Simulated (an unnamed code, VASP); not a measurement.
## Cross-check of PbF2 between VASP and the unnamed code

Wanted: the spread between two codes on one cell, functional and k mesh. The cell is taken from a series of runs on this material, whose earlier steps may have relaxed, scaled, displaced or heated it; both programs get it as it stands.

Method: plane waves, with VASP 6.6.1 beside it; PBEsol, in the unnamed code.

## Step 1: Set-up

The cell holds 3 atoms: 1 Pb and 2 F. Its edges and angles: a = 3.922 Å, b = 3.922 Å, c = 27.600 Å, α = 90.0°, β = 90.0°, γ = 120.0°. Vacuum lies along c.

## Step 2: unnamed code: zone-centre phonons, PBEsol

The unnamed code runs on its default PAW (the set named soft_2) files.

Second derivatives magnify differences that forces hide, and they need a tight electronic threshold.

Contents of input.yaml:

```yaml
crystal:
  lattice:
    - [3.9217949026, 0.0, 0.0]
    - [-1.9608974513, 3.3963740141, 0.0]
    - [0.0, 0.0, 27.6]
  atoms:
    - { symbol: Pb, position: [0.0, 0.0, 0.3623188406] }
    - { symbol: F, position: [0.3333333333, 0.6666666667, 0.3980907034] }
    - { symbol: F, position: [0.6666666667, 0.3333333333, 0.3265469778] }
  periodic: [true, true, false]
kpoints:
  mp_grid: { grid: [9, 9, 1] }
hamiltonian:
  xc: pbesol
scf:
  occupations: { method: fixed }
output:
  eigenvalues: true
phonons:
  method: dfpt
  qmesh: [3, 3, 1]
  temperatures: { t_max: 1000, t_step: 50 }
  qpath:
    path:
      - [0.0, 0.0, 0.0]
      - [0.5, 0.0, 0.0]
      - [0.33333333, 0.33333333, 0.0]
      - [0.0, 0.0, 0.0]
    npoints: 10
  isolated: true
  non_analytic_term:
    high_frequency_dielectric_tensor: [[1.3774, 0.0, 0.0], [0.0, 1.3774, 0.0], [0.0, 0.0, 1.0926]]
    born_effective_charges:
      - { species: Pb, tensor: [[3.7234, 0.0, 0.0], [0.0, 3.7234, 0.0], [0.0, 0.0, 0.6823]] }
      - { species: F, tensor: [[-1.8617, 0.0, 0.0], [0.0, -1.8617, 0.0], [0.0, 0.0, -0.3411]] }
      - { species: F, tensor: [[-1.8617, 0.0, 0.0], [0.0, -1.8617, 0.0], [0.0, 0.0, -0.3411]] }
    source: "zone-centre run at this cell"
```

On the command line:

```sh
$ dft run input.yaml --threads 8 --pin off --max-ram 14336MiB --backend cpu --events-out ev --progress --plain --runs-dir out
```

Numbers of over 12 decimals in the logs are rounded to 6 here.

Log:

```text
Warning: phonons: the dynamical matrix that this run interpolates holds no multipole term above the dipole-dipole one, and a site of this crystal is no centre of inversion, so its interpolated transverse optical and acoustic branches and sound speeds can stay off near Gamma, and the density of states and the thermodynamics with them. What a run solves at a wave vector of phonons.qpoints, Gamma apart, where the deck admits one, is free of this, and under fd what a larger phonons.supercell samples
Warning: crystal.symmetry: narrowed to the stabiliser of the run's FFT grids — unitary ops 12 → 6. A phonons.method: dfpt run fills in the rows of the dynamical matrix that it does not solve by its symmetry operations, which is exact only for operations that map its FFT grids onto themselves: filled in by any other, the frequencies could depend on the order in which like atoms are typed, or, by more than the grids' own error, on where the crystal sits among the grids' points. Excluded: 6 operations. The run can therefore solve more perturbations, solve them on more k-points, or both, and cost more. [rest of the remark cut]
Engine: dft, x86_64-unknown-linux-gnu
Pseudopotentials: kind: paw
Pseudopotential: Pb, paw, valence charge 14, recommended cutoff 420 eV (normal), Pb.paw
Pseudopotential: F, paw, valence charge 7, recommended cutoff 420 eV (normal), F.paw
Functional definition: PBEsol
  exchange = pbesol_x
  correlation = pbesol_c
Crystal: 3 atoms, lattice volume = 367.629 Å³
Basis set: ecut = 420 eV, 7257 PW (Γ), exchange–correlation on 54×54×384 points (8 copies of the dense FFT grid, shifted against one another)
Bands: 18, of which v1, the nominal top of the filled ones, is band 14 counted from 1 (13 counted from 0)
Symmetry: 12 space group operations
k-points: 12 of 81 (irreducible under 6 space group operations, time reversal used)
Non-local potential: Pb, projectors of the file, l = 0: 2, l = 1: 2, l = 2: 2, l = 3: 2
Non-local potential: F, projectors of the file, l = 0: 2, l = 1: 2, l = 2: 1
PAW form: soft (Blöchl's): semilocal exchange-correlation on the pseudo side does not see the compensation charge
PAW frozen core: Pb, regenerated for the run's functional, and the local potential with it (the file was generated under x = pbe(κ = 0.804, μ = 0.219515), c = pbe(β = 0.066725))
PAW frozen core: F, regenerated for the run's functional, and the local potential with it (the file was generated under x = pbe(κ = 0.804, μ = 0.219515), c = pbe(β = 0.066725))
PAW one-centre angular grid: Pb, 590 points (default); XC on 64 Gauss nodes
PAW one-centre angular grid: F, 110 points (default); XC on 64 Gauss nodes
Initial density: superposition of atomic densities (neutral atoms: chi_scale 0, normalization atom), corrected by the library's trained network
Initial wavefunctions: pseudopotential atomic-orbital guess
Functional: x = pbesol(κ = 0.804, μ = 0.123457), c = pbesol(β = 0.046)
SCF iter   1: F=—  HF=-13356.755423 eV  |F-HF|=—  |Δ(HF+E_count)|=         —  Δρ=4.14e-3  dr2=3.98e-2  ethr=1.77e-3  ⟨swp⟩=6.1  Hψ=1153  notcnv=0  defer=23
preconditioner: auto → none  [insulator: Δε(μ)=3.243 eV  Ē_g=16.120 eV  n_scr=14 (ndim 8)  ℏωp=10.2 eV  f_vac=0.826  ε∞_Penn≈1.4]
SCF iter   2: F=—  HF=-13356.751900 eV  |F-HF|=—  |Δ(HF+E_count)|=   3.52e-3  Δρ=2.70e-3  dr2=1.89e-2  ethr=1.42e-4  ⟨swp⟩=3.0  Hψ=564  notcnv=0  defer=23
SCF iter   3: F=—  HF=-13356.746779 eV  |F-HF|=—  |Δ(HF+E_count)|=   5.12e-3  Δρ=3.03e-4  dr2=2.29e-4  ethr=6.76e-5  ⟨swp⟩=2.8  Hψ=381  notcnv=0  defer=23
SCF iter   4: F=—  HF=-13356.747066 eV  |F-HF|=—  |Δ(HF+E_count)|=   2.87e-4  Δρ=8.55e-5  dr2=2.35e-5  ethr=8.18e-7  ⟨swp⟩=2.9  Hψ=470  notcnv=0  defer=24
SCF iter   5: F=—  HF=-13356.747067 eV  |F-HF|=—  |Δ(HF+E_count)|=   1.62e-6  Δρ=4.18e-5  dr2=5.73e-6  ethr=8.38e-8  ⟨swp⟩=3.2  Hψ=495  notcnv=0  defer=24
SCF iter   6: F=—  HF=-13356.747068 eV  |F-HF|=—  |Δ(HF+E_count)|=   3.21e-7  Δρ=5.63e-6  dr2=8.96e-8  ethr=2.05e-8  ⟨swp⟩=2.3  Hψ=392  notcnv=0  defer=23
SCF iter   7: F=—  HF=-13356.747139 eV  |F-HF|=—  |Δ(HF+E_count)|=   7.12e-5  Δρ=1.24e-6  dr2=3.77e-9  ethr=3.20e-10  ⟨swp⟩=3.1  Hψ=478  notcnv=0  defer=23
SCF iter   8: F=—  HF=-13356.747139 eV  |F-HF|=—  |Δ(HF+E_count)|=  1.29e-10  Δρ=2.95e-7  dr2=2.85e-10  ethr=1.35e-11  ⟨swp⟩=2.8  Hψ=409  notcnv=0  defer=23
SCF iter   9: F=-13356.747139 eV  HF=-13356.747139 eV  |F-HF|=3.64e-12  |Δ(HF+E_count)|=  2.91e-11  Δρ=2.94e-8  dr2=1.38e-12  ethr=1.00e-12  ⟨swp⟩=18.9  Hψ=2257  notcnv=0
SCF 1 converged in 9 iterations: F = -13356.747139 eV  dr2 = 1.38e-12
  greatest PAW one-centre occupation: 0.984 electrons in one spin orbital (limit 2), on the Pb atom at site 0 (counted from 0), in its partial waves of l = 2
NSCF: frozen V_eff on 12 k-points
NSCF: frozen V_eff on 25 k-points
DFPT response loops at q = (0, 0, 0) (fractional): preconditioner auto → none (the input reference at scf.mixing.eps_inf says where Resta's filter doesn't serve); β = 0.50; Broyden in place of MSR1
NSCF: frozen V_eff on 90 k-points
DFPT response loops at q = (0, 0.333333, 0) (fractional): mixed as the last ones told, above
NSCF: frozen V_eff on 90 k-points
DFPT response loops at q = (0.333333, 0.333333, 0) (fractional): mixed as the last ones told, above
SCF converged after 9 iterations
Free energy (F): -13356.747139 eV
Harris-Foulkes:  -13356.747139 eV  (|F-HF|=3.64e-12)
Internal energy: -13356.747139 eV  (E = F + TS)
E sigma→0 (E₀):  -13356.747139 eV
Fermi energy:    -6.861667 eV
--- Per-component energies (eV) ---
  E_band       = -463.299474
  E_kinetic    = 697.056977
  E_local      = -33885.540201  (includes V_loc(G=0)·N_el)
  E_nonlocal   = 499.944352
  E_hartree    = 16510.040394
  E_xc         = -376.673824
  E_vxc        = -335.594921  (∫ρ·V_xc dr)
  E_paw        = -10638.397669  (= ΣΔE_a)
  E_vpaw       = -459.250475  (= ΣTr[D̂ρ^β])
  E_aug_tail   = 0.004039  (compensation charges beyond the density's cutoff)
  E_ewald      = 13836.671791
  E_core_change = 0.147002  (= ΣΔE_core)
  E_smearing   = -0.000000  (= −TS)
  E_closure    = 0.000000  (closes the sum)
  Σ components = -13356.747139   (vs F -13356.747139, Δ=0.00e0)
--- Band table (eV; the first three rows and the last of 12) ---
  k-point 0: bands = [... 10 lower, -9.2756, -9.2756, -8.9511, -8.3962, -3.5046, -0.3195 (-0.3234°), 0.0193, 0.5166]
  k-point 1: bands = [... 10 lower, -9.2536, -9.1781, -8.8960, -8.2245, -3.3196, -0.3657 (-0.3664°), 0.1782, 0.2953]
  k-point 2: bands = [... 10 lower, -9.2063, -9.0725, -8.8455, -7.8056, -2.8636, -0.9443 (-0.9443°), 0.4917, 0.6494]
  k-point 11: bands = [... 10 lower, -9.6674, -8.8011, -8.8011, -6.8617, -1.3854, -0.7318, -0.7318, 3.1463]
  ° read free of the cell's end (the report's vacuum.weakly_bound_levels)
--- Phonons (Γ-DFPT): 6 representative perturbations + reference (Σ response iterations 26) ---
  ASR residual: 7.847e-5 → 0.000e0 eV/Å²; symmetrization residual: 4.372e-6 eV/Å²
  The last average, over the group as it would stand without the narrowing to the FFT grids, took up to 1.284e-6 eV/Å² of the zone centre's force constants
  ASR residual per site (eV/Å²): 7.85e-5 3.41e-5 3.32e-5
  Γ frequencies (cm⁻¹): 0.00 0.00 0.00 98.78 98.78 231.53 231.76 244.77 244.77
--- Phonons (arbitrary-q DFPT): 3 irreducible q on the 3×3×1 mesh ---
  q = [0.0000, 0.0000, 0.0000] (star 1, of the zone-centre solve; hermiticity 1.38e-6, symmetrization 7.01e-13, taken by the last average 2.03e-7): -0.00 -0.00 0.00 98.78 98.78 231.53 231.76 244.77 244.77
  q = [0.0000, 0.3333, 0.0000] (star 6, 9 solved perturbations on 45 of 81 k-point pairs; hermiticity 9.71e-7, symmetrization 7.82e-11, taken by the last average 1.25e-7): -26.53 47.15 87.65 97.22 143.98 197.83 204.32 217.29 318.90
  q = [0.3333, 0.3333, 0.0000] (star 2, 6 solved perturbations in 192 linear systems a pass and spin channel, the states on 45 of 81 k-point pairs; hermiticity 1.09e-6, symmetrization 1.48e-7, taken by the last average 1.93e-7): -57.35 92.39 92.39 94.77 159.67 159.67 190.94 190.94 316.22
  sum rule: each row above includes the acoustic sum rule's correction from the zone centre's row sums; it moved no ω² by more than (0.70 cm⁻¹)²
  mesh force constants: q→R imaginary residual 1.65e-16; ASR residual 7.847e-5 → 0.000e0 eV/Å²; symmetrization residual 4.441e-15 eV/Å²
  interpolated dispersion: 31 rows × 9 modes
  density of states and harmonic sums: on the 18×18×1 q-mesh, interpolated from the force constants of a 3×3×1 supercell (with the dipole–dipole term of supplied tensors)
  largest difference from the sums on the solved wave vectors: F 1.54e-1 eV, S 1.95e-4 and C_V 4.09e-5 eV/K
  zero-point energy: 0.081601 eV/cell   skipped modes (ω ≤ 0): 29, of them read as no rigid motion or as one in doubt: 26 (7.377e-1 modes/cell left out, lowest -68.70 cm⁻¹)   left out of the sums: 8.30e-2 of the cell's modes: C_V's classical limit lies that fraction below 3 k_B per atom; for a crystal, a wire or a layer, F and S can be off by more, and a phonons.interpolated_qmesh denser along its periods is the remedy for the sampling
```

Run time: 50 s. Hardware: 8 threads of Intel Xeon Platinum 8488C (Sapphire Rapids), shared host; peak memory 1.6 GiB.

[end of part 1 of 2]

[Lines on the potential files, build, host, timing and source positions are cut from VASP's logs without a mark.]

[Logs are printed without paths, hosts, clocks, repeated set-up lines and the standing remarks that a program may print on its own settings, such as how far it seeks lower states.]

[Hosts, paths, dates, database ids (printed as entryN), source tags and the programs' standing remarks are cut or masked in the printed files.]

[VASP runs that did not converge can be left out without a line of their own.]
